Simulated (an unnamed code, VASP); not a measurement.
## TiSe2: VASP beside the unnamed code

Wanted: the spread between two codes on one cell, functional and k mesh. The cell is taken from a series of runs on this material, whose earlier steps may have relaxed, scaled, displaced or heated it; both programs get it as it stands.

Program: the unnamed code. Level of theory: plane waves, with VASP 6.6.1 beside it; PBEsol. Results are calculated unless marked as measured.

## Step 1: The starting structure

The cell holds 3 atoms: 1 Ti and 2 Se. Its edges and angles: a = 3.466 Å, b = 3.518 Å, c = 29.927 Å, α = 90.0°, β = 90.0°, γ = 119.5°. Vacuum lies along c.

Coordinates:

```xyz
3
Lattice="3.4660 0.0000 0.0000 -1.7330 3.0617 0.0000 0.0000 0.0000 29.9272" Properties=species:S:1:pos:R:3
Ti    0.0000    0.0000   10.0000
Se    0.0000    2.0321   11.5359
Se    1.7330    1.0296    8.4641
```

## Step 2: VASP: zone-centre phonons, PBEsol

Second derivatives magnify differences that forces hide, and they need a tight electronic threshold.

Lines of VASP's logs that name or quote its potential files are left out.

Input file INCAR:

```
SYSTEM = TiSe2
PREC = Accurate
ENCUT = 500
EDIFF = 1E-08
NELM = 120
ISMEAR = 1
SIGMA = 0.2
LREAL = .FALSE.
ALGO = Normal
GGA = PS
NBANDS = 18
LASPH = .TRUE.
LORBIT = 11
LWAVE = .FALSE.
LCHARG = .FALSE.
ISIF = 2
LDIPOL = .TRUE.
IDIPOL = 3
DIPOL = 0.5 0.5 0.334
LVHAR = .TRUE.
IBRION = 8
GGA_COMPAT = .FALSE.
NELMDL = -8
KPAR = 2
```

Input file POSCAR:

```
TiSe2
1.0
    3.4660201140      0.0000000000      0.0000000000
   -1.7330100570      3.0616946981      0.0000000000
    0.0000000000      0.0000000000     29.9272000000
Ti Se
1 2
Direct
    0.0000000000      0.0000000000      0.3341441899
    0.3318626124      0.6637252247      0.3854639000
    0.6681373876      0.3362747753      0.2828244798
```

Input file KPOINTS:

```
Automatic mesh
0
Gamma
15 15 1
0 0 0
```

Potentials, in the order of the species: Ti_sv and Se (PBE family, release 64).

Launch:

```sh
$ mpirun -np 2 vasp_std
```

Numbers of over 12 decimals in the logs are rounded to 6 here.

The program printed:

```text
[banner, memory and clock lines left out]
running    2 mpi-ranks, on    1 nodes
 distrk:  each k-point on    1 cores,    2 groups
 distr:  one band on    1 cores,    1 groups

 POSCAR found type information on POSCAR TiSe
 POSCAR found :  2 types and       3 ions
|                                                                             |
|               ----> ADVICE to this user running VASP <----                  |
|                                                                             |
|     You enforced a specific xc type in the INCAR file but a different       |
|     [... a line on the potential file left out ...]
|     I HOPE YOU KNOW WHAT YOU ARE DOING!                                     |
|                                                                             |

 LDA part: xc-table for (Slater+PW92), standard interpolation
 POSCAR, INCAR and KPOINTS ok, starting setup
 FFT: planning ... GRIDC
 FFT: planning ... GRID_SOFT
 FFT: planning ... GRID
 WAVECAR not read
 entering main loop
       N       E                     dE             d eps       ncg     rms          rms(c)
DAV:   1     0.166052741575E+03    0.16605E+03   -0.10268E+04  2824   0.963E+02
DAV:   2     0.173891112751E+01   -0.16431E+03   -0.16075E+03  3056   0.235E+02
DAV:   3    -0.213756666962E+02   -0.23115E+02   -0.22997E+02  4046   0.821E+01
DAV:   4    -0.224098991255E+02   -0.10342E+01   -0.10320E+01  3258   0.166E+01
DAV:   5    -0.224903714862E+02   -0.80472E-01   -0.80452E-01  3556   0.359E+00
DAV:   6    -0.224912398568E+02   -0.86837E-03   -0.86834E-03  3344   0.458E-01
DAV:   7    -0.224912661404E+02   -0.26284E-04   -0.26283E-04  3456   0.677E-02
DAV:   8    -0.224912663605E+02   -0.22014E-06   -0.22015E-06  3378   0.737E-03    0.127E+01
DAV:   9    -0.208066135146E+02    0.16847E+01   -0.30996E+01  2726   0.439E+01    0.108E+01
DAV:  10    -0.199197413440E+02    0.88687E+00   -0.25053E+01  3052   0.352E+01    0.569E+00
DAV:  11    -0.193936324209E+02    0.52611E+00   -0.37457E+00  2508   0.155E+01    0.157E+00
DAV:  12    -0.193745760061E+02    0.19056E-01   -0.14513E-01  2612   0.309E+00    0.809E-01
DAV:  13    -0.193678877078E+02    0.66883E-02   -0.25785E-02  2886   0.114E+00    0.310E-01
DAV:  14    -0.193666732786E+02    0.12144E-02   -0.24431E-03  3100   0.399E-01    0.105E-01
[...]
DAV:  24    -0.193672845096E+02   -0.12289E-04   -0.72963E-07  2690   0.437E-03    0.682E-04
DAV:  25    -0.193672887902E+02   -0.42806E-05   -0.14554E-07  2852   0.193E-03    0.428E-04
DAV:  26    -0.193672911921E+02   -0.24018E-05   -0.63039E-08  2618   0.125E-03    0.383E-04
DAV:  27    -0.193672923996E+02   -0.12075E-05   -0.31116E-08  2430   0.113E-03    0.168E-04
DAV:  28    -0.193672926071E+02   -0.20751E-06   -0.84284E-10  2172   0.281E-04    0.137E-04
DAV:  29    -0.193672927219E+02   -0.11483E-06   -0.36473E-10  1746   0.195E-04    0.345E-05
DAV:  30    -0.193672927395E+02   -0.17559E-07    0.86946E-10  1580   0.920E-05    0.282E-05
DAV:  31    -0.193672927475E+02   -0.80367E-08    0.94973E-10  1524   0.467E-05
   1 F= -.19367293E+02 E0= -.19367733E+02  d E =0.131964E-02
 Linear response reoptimize wavefunctions to high precision
DAV:   1    -0.193672927483E+02   -0.76034E-09    0.10127E-09  1704   0.204E-05
DAV:   2    -0.193672927482E+02    0.21828E-10    0.10209E-09  1528   0.795E-06
DAV:   3    -0.193672927483E+02   -0.34561E-10    0.10202E-09  1502   0.403E-06
 Linear response DOF=           6
 Linear response progress:
  Degree of freedom:   1/  6
       N       E                     dE             d eps       ncg     rms          rms(c)
RMM:   1    -0.713291489219E+00   -0.71329E+00    0.13523E+01  2320   0.133E+02
RMM:   2    -0.684362491370E+00    0.28929E-01   -0.33376E-01  3971   0.465E+00    0.230E-01
RMM:   3    -0.681664015601E+00    0.26985E-02   -0.23674E-02  4568   0.102E+00    0.118E-01
RMM:   4    -0.681587975085E+00    0.76041E-04   -0.15078E-02  5392   0.493E-01    0.332E-02
RMM:   5    -0.682768172412E+00   -0.11802E-02   -0.11432E-03  5558   0.179E-01    0.192E-02
[...]
RMM:  14    -0.687400452636E+00   -0.22312E-06   -0.10336E-05  6177   0.236E-03    0.246E-05
RMM:  15    -0.687401419863E+00   -0.96723E-06   -0.94234E-06  5693   0.201E-03    0.320E-05
RMM:  16    -0.687399880326E+00    0.15395E-05   -0.80005E-06  5565   0.177E-03    0.414E-05
RMM:  17    -0.687400016171E+00   -0.13584E-06   -0.73432E-06  6204   0.153E-03    0.510E-05
RMM:  18    -0.687400214802E+00   -0.19863E-06   -0.50194E-06  6216   0.136E-03    0.590E-05
RMM:  19    -0.687400450046E+00   -0.23524E-06   -0.49026E-06  5488   0.123E-03    0.567E-05
RMM:  20    -0.687400538175E+00   -0.88129E-07   -0.41292E-06  6134   0.112E-03    0.667E-05
RMM:  21    -0.687400615855E+00   -0.77680E-07   -0.40352E-06  6071   0.103E-03    0.720E-05
RMM:  22    -0.687400680326E+00   -0.64471E-07   -0.34867E-06  5510   0.948E-04    0.746E-05
RMM:  23    -0.687400732969E+00   -0.52643E-07   -0.35174E-06  5204   0.891E-04    0.681E-05
 first order change of Fermi-energy   0.62806E-02
 force on displaced ion       1 direction 2 :   0.000  -2.519   0.367
 Linear response progress:
  Degree of freedom:   3/  6
       N       E                     dE             d eps       ncg     rms          rms(c)
RMM:   1    -0.766445938686E+00   -0.76645E+00    0.21065E+01  2312   0.135E+02
[...]
RMM:  24    -0.750530907269E+00   -0.46170E-07   -0.19120E-06  6018   0.119E-03    0.638E-05
RMM:  25    -0.750530931377E+00   -0.24109E-07   -0.93644E-07  6025   0.108E-03    0.782E-05
RMM:  26    -0.750530976714E+00   -0.45337E-07   -0.70966E-07  5533   0.983E-04    0.936E-05
RMM:  27    -0.750530998185E+00   -0.21471E-07   -0.34864E-06  6033   0.893E-04    0.109E-04
RMM:  28    -0.750531015723E+00   -0.17538E-07   -0.23785E-06  5457   0.818E-04    0.118E-04
RMM:  29    -0.750531041848E+00   -0.26125E-07   -0.27267E-06  6039   0.761E-04    0.116E-04
RMM:  30    -0.750531063941E+00   -0.22094E-07   -0.16534E-06  6336   0.712E-04    0.103E-04
 first order change of Fermi-energy   0.25496E+00
 force on displaced ion       1 direction 3 :   0.000   0.266 -31.695
 Linear response progress:
  Degree of freedom:   4/  6
       N       E                     dE             d eps       ncg     rms          rms(c)
RMM:   1    -0.802481697959E-01   -0.80248E-01   -0.10950E-02 10002   0.149E+00
RMM:   2    -0.750087129434E-01    0.52395E-02   -0.51844E-03  7914   0.390E-01    0.755E-02
RMM:   3    -0.753350398478E-01   -0.32633E-03   -0.13132E-03  9325   0.144E-01    0.440E-02
RMM:   4    -0.757534923412E-01   -0.41845E-03   -0.32570E-04  9317   0.829E-02    0.866E-03
RMM:   5    -0.757400253646E-01    0.13467E-04   -0.99287E-05  9847   0.387E-02    0.666E-03
RMM:   6    -0.757403833154E-01   -0.35795E-06   -0.19098E-05  9585   0.193E-02    0.364E-03
RMM:   7    -0.757454336742E-01   -0.50504E-05   -0.36168E-06 10023   0.948E-03    0.205E-03
RMM:   8    -0.757502507615E-01   -0.48171E-05   -0.26212E-06 10195   0.493E-03    0.679E-04
RMM:   9    -0.757515770409E-01   -0.13263E-05    0.20189E-06 10716   0.249E-03    0.272E-04
RMM:  10    -0.757524526592E-01   -0.87562E-06    0.54904E-08 10864   0.121E-03    0.886E-05
RMM:  11    -0.757526508438E-01   -0.19818E-06    0.12536E-06 11015   0.651E-04    0.306E-05
RMM:  12    -0.757524836546E-01    0.16719E-06   -0.51870E-07 10967   0.363E-04    0.245E-05
RMM:  13    -0.757525191827E-01   -0.35528E-07    0.36795E-09 10894   0.213E-04    0.104E-05
RMM:  14    -0.757525007618E-01    0.18421E-07   -0.17303E-07 11035   0.131E-04    0.848E-06
RMM:  15    -0.757525151111E-01   -0.14349E-07   -0.31402E-08 11008   0.868E-05    0.308E-06
RMM:  16    -0.757525168932E-01   -0.17820E-08   -0.73296E-08 11106   0.616E-05    0.144E-06
 first order change of Fermi-energy  -0.18979E-02
 force on displaced ion       2 direction 1 :  -3.352   0.003  -0.001
 Linear response progress:
  Degree of freedom:   5/  6
       N       E                     dE             d eps       ncg     rms          rms(c)
RMM:   1    -0.810533371364E-01   -0.81053E-01   -0.11359E-02  5680   0.149E+00
RMM:   2    -0.756509108818E-01    0.54024E-02   -0.51678E-03  4525   0.388E-01    0.768E-02
RMM:   3    -0.759888872983E-01   -0.33798E-03   -0.12992E-03  5312   0.144E-01    0.447E-02
RMM:   4    -0.764051620775E-01   -0.41627E-03   -0.32428E-04  5130   0.858E-02    0.143E-02
RMM:   5    -0.764130383472E-01   -0.78763E-05   -0.95131E-05  5351   0.472E-02    0.973E-03
RMM:   6    -0.763984741640E-01    0.14564E-04   -0.20970E-05  5469   0.220E-02    0.322E-03
RMM:   7    -0.764038102932E-01   -0.53361E-05   -0.52223E-06  6037   0.106E-02    0.144E-03
RMM:   8    -0.764075224045E-01   -0.37121E-05   -0.29082E-06  5881   0.472E-03    0.578E-04
RMM:   9    -0.764094464940E-01   -0.19241E-05    0.97066E-07  6159   0.239E-03    0.218E-04
RMM:  10    -0.764099573621E-01   -0.51087E-06    0.38657E-07  6205   0.123E-03    0.986E-05
RMM:  11    -0.764097399374E-01    0.21742E-06    0.55987E-07  6233   0.657E-04    0.369E-05
RMM:  12    -0.764097945157E-01   -0.54578E-07   -0.62833E-07  6284   0.376E-04    0.249E-05
RMM:  13    -0.764097675095E-01    0.27006E-07    0.39868E-08  6233   0.219E-04    0.964E-06
RMM:  14    -0.764097634556E-01    0.40539E-08   -0.24690E-07  6302   0.132E-04    0.461E-06
RMM:  15    -0.764097845003E-01   -0.21045E-07   -0.27974E-08  6202   0.872E-05    0.560E-06
RMM:  16    -0.764097892185E-01   -0.47182E-08    0.18264E-08  6322   0.609E-05    0.251E-06
 first order change of Fermi-energy   0.12762E-01
 force on displaced ion       2 direction 2 :   0.000  -3.352   0.160
 Linear response progress:
  Degree of freedom:   6/  6
       N       E                     dE             d eps       ncg     rms          rms(c)
RMM:   1    -0.155484102918E+00   -0.15548E+00   -0.15397E-01  5006   0.257E+00
RMM:   2    -0.120076685054E+00    0.35407E-01   -0.23330E-02  4622   0.672E-01    0.212E-01
RMM:   3    -0.116199396682E+00    0.38773E-02   -0.12168E-02  4619   0.441E-01    0.163E-01
[... 4 lines left out ...]
RMM:   8    -0.115608320302E+00   -0.73115E-04   -0.20354E-05  5660   0.257E-02    0.335E-03
RMM:   9    -0.115643650689E+00   -0.35330E-04   -0.53930E-06  5966   0.121E-02    0.187E-03
RMM:  10    -0.115684177217E+00   -0.40527E-04   -0.74473E-06  5513   0.732E-03    0.766E-04
RMM:  11    -0.115691137709E+00   -0.69605E-05   -0.47517E-06  5786   0.385E-03    0.475E-04
RMM:  12    -0.115710815195E+00   -0.19677E-04   -0.17664E-06  5304   0.283E-03    0.425E-04
RMM:  13    -0.115712318037E+00   -0.15028E-05   -0.31673E-06  5514   0.187E-03    0.145E-04
RMM:  14    -0.115714030046E+00   -0.17120E-05   -0.17254E-06  5474   0.117E-03    0.126E-04
RMM:  15    -0.115713368120E+00    0.66193E-06   -0.13127E-06  5852   0.713E-04    0.789E-05
RMM:  16    -0.115711439874E+00    0.19282E-05   -0.71896E-07  5803   0.483E-04    0.341E-05
RMM:  17    -0.115710259953E+00    0.11799E-05   -0.56235E-07  5993   0.295E-04    0.192E-05
RMM:  18    -0.115709833106E+00    0.42685E-06   -0.39507E-07  6084   0.175E-04    0.118E-05
RMM:  19    -0.115709519399E+00    0.31371E-06   -0.30306E-07  6080   0.112E-04    0.632E-06
RMM:  20    -0.115709354483E+00    0.16492E-06   -0.24935E-07  5906   0.852E-05    0.262E-06
RMM:  21    -0.115709342339E+00    0.12144E-07   -0.15674E-07  6170   0.618E-05    0.205E-06
RMM:  22    -0.115709346682E+00   -0.43428E-08    0.63562E-08  5989   0.509E-05    0.177E-06
 first order change of Fermi-energy   0.61590E-01
 force on displaced ion       2 direction 3 :  -0.000   0.203  -3.617
 Linear response finished
```

OUTCAR, selected parts (step 2):

```text
ion  position               nearest neighbor table
   1  0.000  0.000  0.334-   2 2.53   3 2.53   2 2.53   3 2.53   2 2.55   3 2.55
   2  0.332  0.664  0.385-   1 2.53   1 2.53   1 2.55
   3  0.668  0.336  0.283-   1 2.53   1 2.53   1 2.55

  LATTYP: Found a base centered orthorhombic cell.
 ALAT       =     3.4660201140
 B/A-ratio  =     1.7666918237
 C/A-ratio  =     8.6344565281

 Subroutine GETGRP returns: Found  4 space group operations
 (whereof  2 operations were pure point group operations)

The static configuration has the point symmetry C_1h.
 The point group associated with its full space group is C_2h.

 Found     64 irreducible k-points:

   k-points           NKPTS =     64   k-points in BZ     NKDIM =     64   number of bands    NBANDS=     18

   dimension x,y,z NGX =    28 NGY =   28 NGZ =  224
   dimension x,y,z NGXF=    56 NGYF=   56 NGZF=  448

   ENCUT  =  500.0 eV  36.75 Ry    6.06 a.u.   6.32  6.41 54.56*2*pi/ulx,y,z

   NELECT =      24.0000    total number of electrons

 k-points in reciprocal lattice and weights: Automatic mesh
   0.00000000  0.00000000  0.00000000       0.004
   0.06666667  0.00000000  0.00000000       0.018
   0.13333333 -0.00000000  0.00000000       0.018
   0.20000000 -0.00000000  0.00000000       0.018
   0.26666667 -0.00000000  0.00000000       0.018
   0.33333333 -0.00000000  0.00000000       0.018
   0.40000000  0.00000000  0.00000000       0.018
   0.46666667  0.00000000  0.00000000       0.018
   0.00000000  0.06666667  0.00000000       0.009
[...]
0.00000000  0.46666667  0.00000000       0.009
   0.06666667  0.46666667  0.00000000       0.009

 dipolmoment           0.000000      0.000000      0.000000 electrons x Angstroem

 average (electrostatic) potential at core
       1 -84.6870       2 -61.0603       3 -61.0603

  Total       -0.1066841     -0.7571624      0.0714785      0.0000000      0.0001908      0.0000000
  in kB       -0.5382091     -3.8197995      0.3606012      0.0000000      0.0009626      0.0000000
  external PRESSURE =      -1.3324691 kB  Pullay stress =       0.0000000 kB

  energy-cutoff  :      500.00
  volume of cell :      317.58
      direct lattice vectors                 reciprocal lattice vectors
     3.466020114  0.000000000  0.000000000     0.288515348  0.163308249  0.000000000
    -1.733010057  3.061694698  0.000000000     0.000000000  0.326616498  0.000000000
     0.000000000  0.000000000 29.927200000     0.000000000  0.000000000  0.033414419

 POSITION                                       TOTAL-FORCE (eV/Angst)
 -----------------------------------------------------------------------------------
      0.00000      0.00000     10.00000         0.000000      0.000000      0.000000
      0.00000      2.03212     11.53586         0.000000      0.000062      0.027346
      1.73301      1.02957      8.46414        -0.000000     -0.000062     -0.027346
 -----------------------------------------------------------------------------------
    total drift:                                0.000000      0.000001      0.000071

 Eigenvectors and eigenvalues of the dynamical matrix
 ----------------------------------------------------

   1 f  =   12.982048 THz    81.568614 2PiTHz  433.034515 cm-1    53.689413 meV
             X         Y         Z           dx          dy          dz
      0.000000  0.000000 10.000000     0.000000   -0.011942    0.981663
      0.000000  2.032124 11.535855     0.000000    0.004548   -0.134450
      1.733010  1.029571  8.464145    -0.000000    0.004548   -0.134450

   2 f  =    5.763929 THz    36.215835 2PiTHz  192.263980 cm-1    23.837685 meV
             X         Y         Z           dx          dy          dz
      0.000000  0.000000 10.000000    -0.000000   -0.000000   -0.000000
      0.000000  2.032124 11.535855    -0.000000   -0.020685    0.706804
      1.733010  1.029571  8.464145     0.000000    0.020685   -0.706804

   3 f  =    4.136507 THz    25.990438 2PiTHz  137.979008 cm-1    17.107209 meV
             X         Y         Z           dx          dy          dz
      0.000000  0.000000 10.000000    -0.000000   -0.000000   -0.000000
      0.000000  2.032124 11.535855    -0.707107    0.000000    0.000000
      1.733010  1.029571  8.464145     0.707107   -0.000000    0.000000

   4 f  =    4.104240 THz    25.787703 2PiTHz  136.902726 cm-1    16.973767 meV
             X         Y         Z           dx          dy          dz
      0.000000  0.000000 10.000000     0.000000    0.000000    0.000000
      0.000000  2.032124 11.535855    -0.000000   -0.706804   -0.020685
      1.733010  1.029571  8.464145     0.000000    0.706804    0.020685

   5 f  =    4.092081 THz    25.711303 2PiTHz  136.497128 cm-1    16.923479 meV
             X         Y         Z           dx          dy          dz
      0.000000  0.000000 10.000000    -0.000000   -0.875776   -0.018735
      0.000000  2.032124 11.535855     0.000000    0.340602   -0.017980
      1.733010  1.029571  8.464145    -0.000000    0.340602   -0.017980

   6 f  =    4.003414 THz    25.154191 2PiTHz  133.539509 cm-1    16.556782 meV
             X         Y         Z           dx          dy          dz
      0.000000  0.000000 10.000000     0.879051    0.000000    0.000000
      0.000000  2.032124 11.535855    -0.337098    0.000000    0.000000
      1.733010  1.029571  8.464145    -0.337098   -0.000000   -0.000000

   7 f/i=    0.001998 THz     0.012553 2PiTHz    0.066642 cm-1     0.008263 meV
             X         Y         Z           dx          dy          dz
      0.000000  0.000000 10.000000     0.000000   -0.481914   -0.000186
      0.000000  2.032124 11.535855     0.000000   -0.619580   -0.000235
      1.733010  1.029571  8.464145     0.000000   -0.619580   -0.000235

   8 f/i=    0.025608 THz     0.160898 2PiTHz    0.854184 cm-1     0.105905 meV
             X         Y         Z           dx          dy          dz
      0.000000  0.000000 10.000000    -0.476728   -0.000000   -0.000000
      0.000000  2.032124 11.535855    -0.621583   -0.000000   -0.000000
      1.733010  1.029571  8.464145    -0.621583   -0.000000   -0.000000

   9 f/i=    4.191182 THz    26.333971 2PiTHz  139.802774 cm-1    17.333327 meV
             X         Y         Z           dx          dy          dz
      0.000000  0.000000 10.000000     0.000000    0.025167   -0.189702
      0.000000  2.032124 11.535855     0.000000   -0.009497   -0.693974
      1.733010  1.029571  8.464145     0.000000   -0.009497   -0.693974

 ELASTIC MODULI CONTR FROM IONIC RELAXATION (kBar)
 Direction    XX          YY          ZZ          XY          YZ          ZX
 --------------------------------------------------------------------------------
 XX         -95.4501    -71.5634   -153.5682      0.0000     42.6240     -0.0000
 YY         -71.5634    -91.5385   -152.0084      0.0000    -34.8785     -0.0000
 ZZ        -153.5682   -152.0084   -282.9590      0.0000      3.5284     -0.0000
 XY           0.0000      0.0000      0.0000    -14.6355     -0.0000     41.2329
 YZ          42.6240    -34.8785      3.5284     -0.0000   -136.9468      0.0000
 ZX          -0.0000     -0.0000     -0.0000     41.2329      0.0000   -116.1669
 --------------------------------------------------------------------------------

 vacuum level on the upper side and lower side of the slab         2.045         2.045
```

This run has no spin polarisation, so a moment on Ti, if there is one, isn't seen. Energies printed during the response cycles are not total energies of the cell. The PAW data sets were made with PBE, which is usual practice but a small mismatch for other functionals.

## Correction: the dipole correction in a response run

The input of VASP's phonon run in step 2 combines linear response (IBRION = 8) with the dipole correction (LDIPOL). VASP doesn't warn of that, but in this version the combination can spoil the modes that move atoms along the normal. The modes show it: a free slab can be moved in any direction at no cost, so three of them must be zero, yet only two lie within 10 cm⁻¹ of zero.

The rerun leaves the dipole correction out. Changes to INCAR:

```diff
-LDIPOL = .TRUE.
-IDIPOL = 3
-DIPOL = 0.5 0.5 0.334
-LVHAR = .TRUE.
-KPAR = 2
+KPAR = 16
```

KPAR shares the k points among the ranks. The runs side by side:

| run | LDIPOL |
| --- | --- |
| first run | on |
| rerun | off |
| finite displacements | on |

The modes in cm⁻¹, with imaginary ones negative and each column sorted, so that a row need not be the same vibration throughout:

| no. | first run | rerun | finite displacements |
| --- | --- | --- | --- |
| 1 | -139.8 | -0.5 | -0.4 |
| 2 | -0.9 | -0.4 | -0.4 |
| 3 | -0.1 | -0.1 | 0.0 |
| 4 | 133.5 | 132.8 | 132.7 |
| 5 | 136.5 | 135.3 | 135.2 |
| 6 | 136.9 | 136.9 | 137.1 |
| 7 | 138.0 | 138.0 | 137.9 |
| 8 | 192.3 | 192.2 | 192.1 |
| 9 | 433.0 | 302.2 | 302.2 |

Finite displacements (IBRION = 6) are an independent check, and do work with the dipole correction. Row by row, the rerun and that check differ by at most 0.2 cm⁻¹. The first run was on 2 MPI ranks of Intel Xeon Platinum 8375C at 2.90GHz (Ice Lake), shared host. The new runs used another build of VASP 6.6.1, on 16 MPI ranks of AMD EPYC (Zen 4) in a virtual machine, shared host.

Row by row, the first run and the rerun differ most at no. 1 (-139.8 against -0.5 cm⁻¹) and no. 9 (433.0 against 302.2 cm⁻¹). These values supersede the first ones. Other numbers and conclusions above still rest on the first settings, and may be off too.

(Continued in part 2 of 2.)

[Lines on the potential files, build, host, timing and source positions are cut from VASP's logs without a mark.]

[Logs are printed without paths, hosts, clocks, repeated set-up lines and the standing remarks that a program may print on its own settings, such as how far it seeks lower states.]

[Hosts, paths, dates, database ids (printed as entryN), source tags and the programs' standing remarks are cut or masked in the printed files.]

[VASP runs that did not converge can be left out without a line of their own.]
